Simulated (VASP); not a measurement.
# Vibrations of TePb: a test of the settings

How far do the zone-centre frequencies of TePb depend on the numerical settings? The starting structure is a measured crystal structure from the Crystallography Open Database.

Method: Kohn-Sham DFT with plane waves and PAW; LDA, in VASP 6.6.1.

### 1. The structure

It takes space group Fm-3m (No. 225, cubic). The conventional cell has a = 6.462 Å, b = 6.462 Å, c = 6.462 Å, α = 90.00°, β = 90.00°, γ = 90.00°. Nearest to Pb lie 6 Te at 3.23 Å. Nearest to Te lie 6 Pb at 3.23 Å. Farther neighbours and most contacts between anions are not listed.

### 2. Reference modes

The cell comes from a relaxation at this level, not shown (65.09 Å³).

The input, INCAR:

```
SYSTEM = TePb
PREC = Accurate
ENCUT = 450
EDIFF = 1E-08
NELM = 100
ISMEAR = 0
SIGMA = 0.03
LREAL = .FALSE.
ALGO = Normal
GGA = CA
NBANDS = 16
LORBIT = 11
LWAVE = .FALSE.
LCHARG = .FALSE.
KPAR = 4
IBRION = 8
LEPSILON = .TRUE.
ISIF = 2
```

The input, POSCAR:

```
TePb
1.0
    0.0000000000      3.1926883479      3.1926883479
    3.1926883479      0.0000000000      3.1926883479
    3.1926883479      3.1926883479      0.0000000000
Pb Te
1 1
Direct
    0.0000000000      0.0000000000      0.0000000000
    0.5000000000      0.5000000000      0.5000000000
```

The input, KPOINTS:

```
Automatic mesh
0
Gamma
8 8 8
0 0 0
```

The projector-augmented-wave data sets are Pb_d and Te (LDA family, release 64).

Launch:

```sh
$ mpirun -np 4 vasp_std
```

The log of the run:

```text
[banner, memory and clock lines left out]
running    4 mpi-ranks, on    1 nodes
 distrk:  each k-point on    1 cores,    4 groups
 distr:  one band on    1 cores,    1 groups

 POSCAR found type information on POSCAR PbTe
 POSCAR found :  2 types and       2 ions
 LDA part: xc-table for (Slater(with rela. corr.)+CA(PZ))
 , standard interpolation
 POSCAR, INCAR and KPOINTS ok, starting setup
 FFT: planning ... GRIDC
 FFT: planning ... GRID_SOFT
 FFT: planning ... GRID
 WAVECAR not read
 entering main loop
       N       E                     dE             d eps       ncg     rms          rms(c)
DAV:   1     0.141864185654E+03    0.14186E+03   -0.85944E+03   928   0.110E+03
DAV:   2     0.625449623863E+00   -0.14124E+03   -0.13734E+03   976   0.297E+02
DAV:   3    -0.864975071098E+01   -0.92752E+01   -0.91979E+01  1224   0.824E+01
DAV:   4    -0.888398917937E+01   -0.23424E+00   -0.23420E+00  1192   0.154E+01
DAV:   5    -0.889106666774E+01   -0.70775E-02   -0.70773E-02  1320   0.220E+00    0.365E+00
DAV:   6    -0.878336724570E+01    0.10770E+00   -0.23958E-01  1336   0.376E+00    0.229E+00
DAV:   7    -0.877580062411E+01    0.75666E-02   -0.65974E-02  1232   0.137E+00    0.905E-01
DAV:   8    -0.877515174100E+01    0.64888E-03   -0.75306E-03  1168   0.866E-01    0.110E-01
DAV:   9    -0.877509026656E+01    0.61474E-04   -0.86718E-04  1424   0.286E-01    0.319E-02
DAV:  10    -0.877508618911E+01    0.40774E-05   -0.60465E-05  1192   0.624E-02    0.225E-02
DAV:  11    -0.877508739796E+01   -0.12089E-05   -0.10331E-05  1288   0.187E-02    0.740E-03
DAV:  12    -0.877508744388E+01   -0.45923E-07   -0.56038E-07  1192   0.903E-03    0.525E-03
DAV:  13    -0.877508742667E+01    0.17217E-07   -0.23933E-08  1088   0.141E-03    0.244E-03
DAV:  14    -0.877508741800E+01    0.86650E-08   -0.51085E-08  1208   0.195E-03
   1 F= -.87750874E+01 E0= -.87750874E+01  d E =-.907126E-16
 Linear response reoptimize wavefunctions to high precision
DAV:   1    -0.877508741835E+01   -0.34720E-09   -0.38770E-09  1064   0.346E-04
DAV:   2    -0.877508741837E+01   -0.17053E-10   -0.87951E-11   640   0.706E-05
 Linear response G [H, r] |phi>, progress :
  Direction:   1
       N       E                     dE             d eps       ncg     rms
RMM:   1    -0.841680084024E+02   -0.84168E+02    0.27871E+02  1357   0.121E+02
RMM:   2    -0.818268642879E+02    0.23411E+01   -0.14324E+01  1667   0.249E+01
RMM:   3    -0.823198484052E+02   -0.49298E+00   -0.16351E+00  1733   0.886E+00
RMM:   4    -0.823576423148E+02   -0.37794E-01   -0.32581E-01  1688   0.355E+00
RMM:   5    -0.823669994556E+02   -0.93571E-02   -0.47677E-02  1696   0.119E+00
RMM:   6    -0.823678543109E+02   -0.85486E-03   -0.64976E-03  1733   0.480E-01
RMM:   7    -0.823678271219E+02    0.27189E-04   -0.97467E-04  1729   0.175E-01
RMM:   8    -0.823678375007E+02   -0.10379E-04   -0.20637E-04  1805   0.844E-02
RMM:   9    -0.823678390936E+02   -0.15928E-05   -0.61994E-05  1785   0.302E-02
RMM:  10    -0.823678386038E+02    0.48973E-06   -0.13133E-05  1774   0.145E-02
RMM:  11    -0.823678390773E+02   -0.47351E-06   -0.74405E-05  1668   0.706E-03
RMM:  12    -0.823678384674E+02    0.60998E-06   -0.93659E-06  1609   0.486E-03
RMM:  13    -0.823678392099E+02   -0.74251E-06   -0.32222E-07  1514   0.337E-03
RMM:  14    -0.823678386234E+02    0.58648E-06   -0.35311E-05  1479   0.293E-03
RMM:  15    -0.823678390208E+02   -0.39737E-06    0.29713E-05  1409   0.271E-03
RMM:  16    -0.823678387809E+02    0.23985E-06    0.53864E-05  1326   0.259E-03
RMM:  17    -0.823678391112E+02   -0.33026E-06    0.10941E-05  1319   0.253E-03
RMM:  18    -0.823678387189E+02    0.39223E-06   -0.39918E-05  1277   0.253E-03
 Linear response G [H, r] |phi>, progress :
  Direction:   2
       N       E                     dE             d eps       ncg     rms
RMM:   1    -0.883226755174E+02   -0.88323E+02    0.17609E+02  1368   0.120E+02
RMM:   2    -0.101436306382E+03   -0.13114E+02   -0.14175E+01  1654   0.242E+01
RMM:   3    -0.101894929459E+03   -0.45862E+00   -0.13207E+00  1725   0.837E+00
RMM:   4    -0.101939723572E+03   -0.44794E-01   -0.25095E-01  1669   0.337E+00
RMM:   5    -0.101950212303E+03   -0.10489E-01   -0.41825E-02  1678   0.122E+00
RMM:   6    -0.101950209805E+03    0.24982E-05   -0.79682E-03  1717   0.545E-01
RMM:   7    -0.101950206479E+03    0.33262E-05   -0.13151E-03  1733   0.214E-01
RMM:   8    -0.101950227318E+03   -0.20839E-04   -0.24609E-04  1802   0.869E-02
RMM:   9    -0.101950224503E+03    0.28149E-05   -0.43735E-05  1796   0.312E-02
RMM:  10    -0.101950224349E+03    0.15433E-06    0.11183E-05  1771   0.152E-02
RMM:  11    -0.101950224325E+03    0.23899E-07    0.32608E-05  1654   0.661E-03
RMM:  12    -0.101950224169E+03    0.15661E-06    0.87888E-05  1606   0.378E-03
RMM:  13    -0.101950224424E+03   -0.25537E-06   -0.10198E-05  1509   0.250E-03
RMM:  14    -0.101950224276E+03    0.14828E-06    0.10328E-04  1430   0.182E-03
RMM:  15    -0.101950224246E+03    0.29890E-07    0.63216E-05  1373   0.154E-03
RMM:  16    -0.101950222804E+03    0.14415E-05   -0.19096E-04  1306   0.144E-03
RMM:  17    -0.101950224543E+03   -0.17388E-05   -0.79725E-05  1265   0.139E-03
RMM:  18    -0.101950224159E+03    0.38372E-06   -0.66351E-05  1226   0.136E-03
RMM:  19    -0.101950224057E+03    0.10237E-06   -0.52415E-05  1212   0.136E-03
 Linear response G [H, r] |phi>, progress :
[...]
Linear response to external field, progress :
  Direction:   2
       N       E                     dE             d eps       ncg     rms          rms(c)
RMM:   1    -0.572162518578E+01   -0.57216E+01   -0.39305E+01  3197   0.558E+00
RMM:   2    -0.637127573522E+01   -0.64965E+00   -0.11125E-01  3313   0.183E+00    0.365E+00
RMM:   3    -0.625809330563E+01    0.11318E+00   -0.11644E-01  3019   0.239E+00    0.203E+00
RMM:   4    -0.638034061184E+01   -0.12225E+00   -0.14251E-01  3303   0.235E+00    0.285E-01
RMM:   5    -0.641447010340E+01   -0.34129E-01   -0.12136E-02  3443   0.801E-01    0.699E-02
RMM:   6    -0.642136191044E+01   -0.68918E-02   -0.13306E-03  3441   0.269E-01    0.356E-02
RMM:   7    -0.642365423084E+01   -0.22923E-02   -0.31132E-04  3408   0.115E-01    0.173E-02
RMM:   8    -0.642385807530E+01   -0.20384E-03   -0.44821E-05  3449   0.463E-02    0.131E-02
RMM:   9    -0.642389596689E+01   -0.37892E-04   -0.67525E-06  3394   0.215E-02    0.669E-03
RMM:  10    -0.642391424379E+01   -0.18277E-04    0.55101E-07  3426   0.101E-02    0.885E-04
RMM:  11    -0.642389941951E+01    0.14824E-04    0.85765E-06  3666   0.355E-03    0.197E-04
RMM:  12    -0.642390219813E+01   -0.27786E-05   -0.22045E-06  3529   0.132E-03    0.113E-04
RMM:  13    -0.642390087003E+01    0.13281E-05    0.53692E-07  3050   0.533E-04    0.578E-05
RMM:  14    -0.642390327146E+01   -0.24014E-05   -0.54685E-07  2661   0.244E-04    0.239E-05
RMM:  15    -0.642390352584E+01   -0.25438E-06   -0.10670E-06  1657   0.114E-04    0.107E-05
RMM:  16    -0.642390381871E+01   -0.29287E-06   -0.42531E-08  1469   0.730E-05    0.148E-05
RMM:  17    -0.642390378411E+01    0.34600E-07   -0.19813E-07  1065   0.500E-05    0.153E-06
 change of polarisation eV/A/(eV/A) component  2 :     2.288    12.324    -0.501
 dielectric tensor                  component  2 :     6.360    35.262    -1.393
 Linear response to external field, progress :
  Direction:   3
       N       E                     dE             d eps       ncg     rms          rms(c)
RMM:   1    -0.572163578611E+01   -0.57216E+01   -0.39305E+01  3196   0.558E+00
RMM:   2    -0.637128759487E+01   -0.64965E+00   -0.11123E-01  3317   0.183E+00    0.365E+00
RMM:   3    -0.625810170164E+01    0.11319E+00   -0.11644E-01  3018   0.239E+00    0.203E+00
RMM:   4    -0.638036537234E+01   -0.12226E+00   -0.14256E-01  3301   0.235E+00    0.285E-01
RMM:   5    -0.641446957424E+01   -0.34104E-01   -0.12113E-02  3439   0.800E-01    0.699E-02
RMM:   6    -0.642137662552E+01   -0.69071E-02   -0.13186E-03  3435   0.268E-01    0.356E-02
RMM:   7    -0.642366456448E+01   -0.22879E-02   -0.30767E-04  3415   0.115E-01    0.177E-02
RMM:   8    -0.642386586708E+01   -0.20130E-03   -0.41051E-05  3443   0.450E-02    0.126E-02
RMM:   9    -0.642392119697E+01   -0.55330E-04   -0.76544E-06  3375   0.224E-02    0.539E-03
RMM:  10    -0.642392190368E+01   -0.70670E-06   -0.91984E-07  3392   0.116E-02    0.210E-03
RMM:  11    -0.642391360686E+01    0.82968E-05    0.20422E-06  3658   0.392E-03    0.141E-04
RMM:  12    -0.642391608845E+01   -0.24816E-05    0.32332E-06  3554   0.147E-03    0.176E-04
RMM:  13    -0.642391382486E+01    0.22636E-05    0.99062E-07  3163   0.576E-04    0.662E-05
RMM:  14    -0.642391573894E+01   -0.19141E-05    0.60615E-07  2694   0.257E-04    0.127E-05
RMM:  15    -0.642391587895E+01   -0.14001E-06   -0.10403E-06  1856   0.132E-04    0.194E-05
RMM:  16    -0.642391599982E+01   -0.12087E-06   -0.38508E-07  1365   0.711E-05    0.544E-06
 change of polarisation eV/A/(eV/A) component  3 :    -0.124     0.636    12.324
 dielectric tensor                  component  3 :    -0.346     1.769    35.262
 Linear response DOF=           2
 Linear response progress:
  Degree of freedom:   1/  2
       N       E                     dE             d eps       ncg     rms          rms(c)
RMM:   1    -0.335621638667E+00   -0.33562E+00   -0.22320E-01  2622   0.504E+00
RMM:   2    -0.337349259638E+00   -0.17276E-02   -0.68711E-03  2983   0.767E-01    0.632E-02
RMM:   3    -0.337204194075E+00    0.14507E-03   -0.75676E-04  3294   0.223E-01    0.356E-02
RMM:   4    -0.336942356697E+00    0.26184E-03   -0.69241E-05  3205   0.759E-02    0.407E-03
RMM:   5    -0.336936404760E+00    0.59519E-05   -0.99729E-06  3310   0.243E-02    0.159E-03
RMM:   6    -0.336941492023E+00   -0.50873E-05   -0.17550E-06  3339   0.967E-03    0.732E-04
RMM:   7    -0.336939964362E+00    0.15277E-05   -0.19654E-07  3327   0.306E-03    0.394E-04
RMM:   8    -0.336940544497E+00   -0.58013E-06   -0.50569E-08  3365   0.130E-03    0.279E-05
RMM:   9    -0.336940542216E+00    0.22806E-08   -0.12078E-08  3442   0.523E-04    0.395E-05
 first order change of Fermi-energy  -0.12073E-01
 force on displaced ion       1 direction 1 :  -0.567   0.000   0.000
 Born effective charge ion    1 direction 1 :   5.873   0.000   0.000
 Linear response progress:
  Degree of freedom:   2/  2
       N       E                     dE             d eps       ncg     rms          rms(c)
RMM:   1    -0.508902905218E-01   -0.50890E-01    0.41738E-02  3935   0.927E-01
RMM:   2    -0.491458060101E-01    0.17445E-02   -0.93596E-04  3350   0.312E-01    0.547E-02
RMM:   3    -0.495903644216E-01   -0.44456E-03   -0.83558E-04  3610   0.140E-01    0.516E-02
RMM:   4    -0.497352264388E-01   -0.14486E-03   -0.43189E-05  3401   0.433E-02    0.262E-02
RMM:   5    -0.498620599203E-01   -0.12683E-03   -0.12106E-05  3458   0.233E-02    0.362E-03
RMM:   6    -0.498614434280E-01    0.61649E-06   -0.78985E-07  3516   0.737E-03    0.144E-03
RMM:   7    -0.498589040656E-01    0.25394E-05   -0.14210E-07  3393   0.253E-03    0.434E-04
RMM:   8    -0.498592892926E-01   -0.38523E-06   -0.17872E-08  3515   0.890E-04    0.381E-04
RMM:   9    -0.498593516041E-01   -0.62312E-07   -0.26102E-09  3660   0.351E-04    0.315E-04
RMM:  10    -0.498588735310E-01    0.47807E-06   -0.16939E-09  3509   0.136E-04    0.125E-04
RMM:  11    -0.498590233605E-01   -0.14983E-06   -0.44017E-09  3467   0.576E-05    0.357E-05
RMM:  12    -0.498590404722E-01   -0.17112E-07   -0.29548E-09  3751   0.255E-05    0.698E-06
RMM:  13    -0.498590574899E-01   -0.17018E-07    0.30654E-09  3381   0.126E-05    0.333E-06
RMM:  14    -0.498590559026E-01    0.15873E-08    0.10495E-09  2166   0.794E-06    0.330E-07
 first order change of Fermi-energy   0.12113E-01
 force on displaced ion       2 direction 1 :  -0.556   0.000   0.000
 Born effective charge ion    2 direction 1 :  -5.945   0.000   0.000
 Born effective charges drift removed
 Linear response finished
```

The job ended after 54 s (4 MPI ranks of Intel Xeon 6975P-C (Granite Rapids), shared host; peak memory 1.2 GiB; 3.5 min of CPU time).

The logs omit lines about the potential files and the build; timing stands in the text.

OUTCAR, selected parts (step 2):

```text
ion  position               nearest neighbor table
   1  0.000  0.000  0.000-   2 3.19   2 3.19   2 3.19   2 3.19   2 3.19   2 3.19
   2  0.500  0.500  0.500-   1 3.19   1 3.19   1 3.19   1 3.19   1 3.19   1 3.19

  LATTYP: Found a face centered cubic cell.
 ALAT       =     6.3853766958

 Subroutine GETGRP returns: Found 48 space group operations
 (whereof 48 operations were pure point group operations)

The static configuration has the point symmetry O_h .

 Found     29 irreducible k-points:

   k-points           NKPTS =     29   k-points in BZ     NKDIM =     29   number of bands    NBANDS=     16

   dimension x,y,z NGX =    32 NGY =   32 NGZ =   32
   dimension x,y,z NGXF=    64 NGYF=   64 NGZF=   64

   ENCUT  =  450.0 eV  33.07 Ry    5.75 a.u.   7.81  7.81  7.81*2*pi/ulx,y,z

   NELECT =      20.0000    total number of electrons

 k-points in reciprocal lattice and weights: Automatic mesh
   0.00000000  0.00000000  0.00000000       0.002
   0.12500000  0.00000000  0.00000000       0.016
   0.25000000  0.00000000  0.00000000       0.016
   0.37500000  0.00000000  0.00000000       0.016
   0.50000000  0.00000000  0.00000000       0.008
   0.12500000  0.12500000  0.00000000       0.012
   0.25000000  0.12500000  0.00000000       0.047
   0.37500000  0.12500000  0.00000000       0.047
   0.50000000  0.12500000  0.00000000       0.047
[...]
-0.37500000  0.50000000  0.12500000       0.023
  -0.25000000  0.50000000  0.25000000       0.012

 average (electrostatic) potential at core
       1 -91.3263       2 -88.8124

  Total        0.0015012      0.0015012      0.0015012     -0.0000000     -0.0000000      0.0000000
  in kB        0.0369526      0.0369526      0.0369526     -0.0000000     -0.0000000      0.0000000
  external PRESSURE =       0.0369526 kB  Pullay stress =       0.0000000 kB

  energy-cutoff  :      450.00
  volume of cell :       65.09
      direct lattice vectors                 reciprocal lattice vectors
     0.000000000  3.192688348  3.192688348    -0.156607832  0.156607832  0.156607832
     3.192688348  0.000000000  3.192688348     0.156607832 -0.156607832  0.156607832
     3.192688348  3.192688348  0.000000000     0.156607832  0.156607832 -0.156607832

 POSITION                                       TOTAL-FORCE (eV/Angst)
 -----------------------------------------------------------------------------------
      0.00000      0.00000      0.00000        -0.000000     -0.000000     -0.000000
      3.19269      3.19269      3.19269         0.000000      0.000000      0.000000
 -----------------------------------------------------------------------------------
    total drift:                                0.000000     -0.000000     -0.000000

 MACROSCOPIC STATIC DIELECTRIC TENSOR (including local field effects in DFT)
 ------------------------------------------------------
          35.261810    -0.000000    -0.000000
           0.000000    35.261810     0.000000
           0.000000    -0.000000    35.261810
 ------------------------------------------------------

 PIEZOELECTRIC TENSOR (including local field effects)  for field in x, y, z        (C/m^2)
          XX          YY          ZZ          XY          YZ          ZX
  --------------------------------------------------------------------------------
  x     0.00000     0.00000     0.00000     0.00000     0.00000     0.00000
  y     0.00000     0.00000     0.00000     0.00000     0.00000     0.00000
  z     0.00000     0.00000     0.00000     0.00000     0.00000     0.00000

 BORN EFFECTIVE CHARGES (including local field effects) (in |e|, cummulative output)
 ---------------------------------------------------------------------------------
 ion    1
    1     5.90889     0.00000     0.00000
    2     0.00000     5.90889     0.00000
    3     0.00000     0.00000     5.90889
 ion    2
    1    -5.90889     0.00000     0.00000
    2     0.00000    -5.90889     0.00000
    3     0.00000     0.00000    -5.90889

 Eigenvectors and eigenvalues of the dynamical matrix
 ----------------------------------------------------

   1 f  =    1.316621 THz     8.272574 2PiTHz   43.917750 cm-1     5.445105 meV
             X         Y         Z           dx          dy          dz
      0.000000  0.000000  0.000000     0.000000    0.000000   -0.621074
      3.192688  3.192688  3.192688     0.000000    0.000000    0.783752

   2 f  =    1.316621 THz     8.272574 2PiTHz   43.917750 cm-1     5.445105 meV
             X         Y         Z           dx          dy          dz
      0.000000  0.000000  0.000000    -0.621074   -0.000000   -0.000000
      3.192688  3.192688  3.192688     0.783752   -0.000000   -0.000000

   3 f  =    1.316621 THz     8.272574 2PiTHz   43.917750 cm-1     5.445105 meV
             X         Y         Z           dx          dy          dz
      0.000000  0.000000  0.000000     0.000000    0.621074    0.000000
      3.192688  3.192688  3.192688    -0.000000   -0.783752    0.000000

   4 f/i=    0.006241 THz     0.039212 2PiTHz    0.208170 cm-1     0.025810 meV
             X         Y         Z           dx          dy          dz
      0.000000  0.000000  0.000000     0.779800   -0.069698    0.036350
      3.192688  3.192688  3.192688     0.617942   -0.055231    0.028805

   5 f/i=    0.006241 THz     0.039212 2PiTHz    0.208170 cm-1     0.025810 meV
             X         Y         Z           dx          dy          dz
      0.000000  0.000000  0.000000     0.078286    0.721332   -0.296343
      3.192688  3.192688  3.192688     0.062037    0.571609   -0.234833

   6 f/i=    0.006241 THz     0.039212 2PiTHz    0.208170 cm-1     0.025810 meV
             X         Y         Z           dx          dy          dz
      0.000000  0.000000  0.000000     0.007102   -0.298480   -0.724656
      3.192688  3.192688  3.192688     0.005628   -0.236526   -0.574244

 MACROSCOPIC STATIC DIELECTRIC TENSOR IONIC CONTRIBUTION
 ------------------------------------------------------
         172.896485     0.000000     0.000000
           0.000000   172.896485     0.000000
           0.000000     0.000000   172.896485
 ------------------------------------------------------

 ELASTIC MODULI CONTR FROM IONIC RELAXATION (kBar)
 Direction    XX          YY          ZZ          XY          YZ          ZX
 --------------------------------------------------------------------------------
 XX           0.0000      0.0000      0.0000      0.0000      0.0000      0.0000
 YY           0.0000      0.0000      0.0000      0.0000      0.0000      0.0000
 ZZ           0.0000      0.0000      0.0000      0.0000      0.0000      0.0000
 XY           0.0000      0.0000      0.0000      0.0000      0.0000      0.0000
 YZ           0.0000      0.0000      0.0000      0.0000      0.0000      0.0000
 ZX           0.0000      0.0000      0.0000      0.0000      0.0000      0.0000
 --------------------------------------------------------------------------------

 PIEZOELECTRIC TENSOR IONIC CONTR  for field in x, y, z        (C/m^2)
          XX          YY          ZZ          XY          YZ          ZX
  --------------------------------------------------------------------------------
  x     0.00000     0.00000     0.00000     0.00000     0.00000     0.00000
  y     0.00000     0.00000     0.00000     0.00000     0.00000     0.00000
  z     0.00000     0.00000     0.00000     0.00000     0.00000     0.00000
```

Energies printed during the response cycles are not total energies of the cell.

Reference: the zone-centre mode is T1u 43.9 cm⁻¹.

### Going back: too coarse a k mesh for the dielectric tensor

The dielectric tensor of the phonon run in step 2 comes from a 8×8×8 mesh. It converges far more slowly with the k mesh than the energy does, because the transitions with the least energy weigh most and often lie in a small part of the zone. VASP doesn't warn of that, so only denser meshes can show it.

The rerun has a denser mesh (without the modes, to save time). Changes to INCAR:

```diff
-KPAR = 4
+KPAR = 8
-IBRION = 8
```

KPOINTS:

```
Automatic mesh
0
Gamma
16 16 16
0 0 0
```

KPAR shares the k points among the ranks. The runs of the test:

| run | k mesh | ε∞ xx | Born charge xx of the first Pb (e) | Born charge xx of the first Te (e) | wall time |
| --- | --- | --- | --- | --- | --- |
| first run | 8×8×8 | 35.262 | 5.909 | -5.909 | 54 s |
| the same again | 8×8×8 | 35.262 | 5.909 | -5.909 | 86 s |
| test | 12×12×12 | 33.258 | 6.014 | -6.014 | 2.6 min |
| rerun | 16×16×16 | 33.132 | 6.053 | -6.053 | 5.3 min |

The last two rows agree within 0.127 in ε∞ and 0.040 e, so these results are converged in this setting to about that. The first run was on 4 MPI ranks of Intel Xeon 6975P-C (Granite Rapids), shared host. The new runs used another build of VASP 6.6.1, on 8 MPI ranks of AMD EPYC (Zen 3) in a virtual machine, shared host.

ε∞ xx goes from 35.262 to 33.132 (-6.0 %), the Born charge xx of the first Pb goes from 5.909 to 6.053 e (+2.4 %) and the Born charge xx of the first Te goes from -5.909 to -6.053 e (+2.4 %). These values supersede the first ones. Other numbers and conclusions above still rest on the first settings, and may be off too.

[end of part 1 of 2]

[Lines on the potential files, build, host, timing and source positions are cut from VASP's logs without a mark.]

[Logs are printed without paths, hosts, clocks, repeated set-up lines and the standing remarks that a program may print on its own settings, such as how far it seeks lower states.]

[Hosts, paths, dates, database ids (printed as entryN), source tags and the programs' standing remarks are cut or masked in the printed files.]
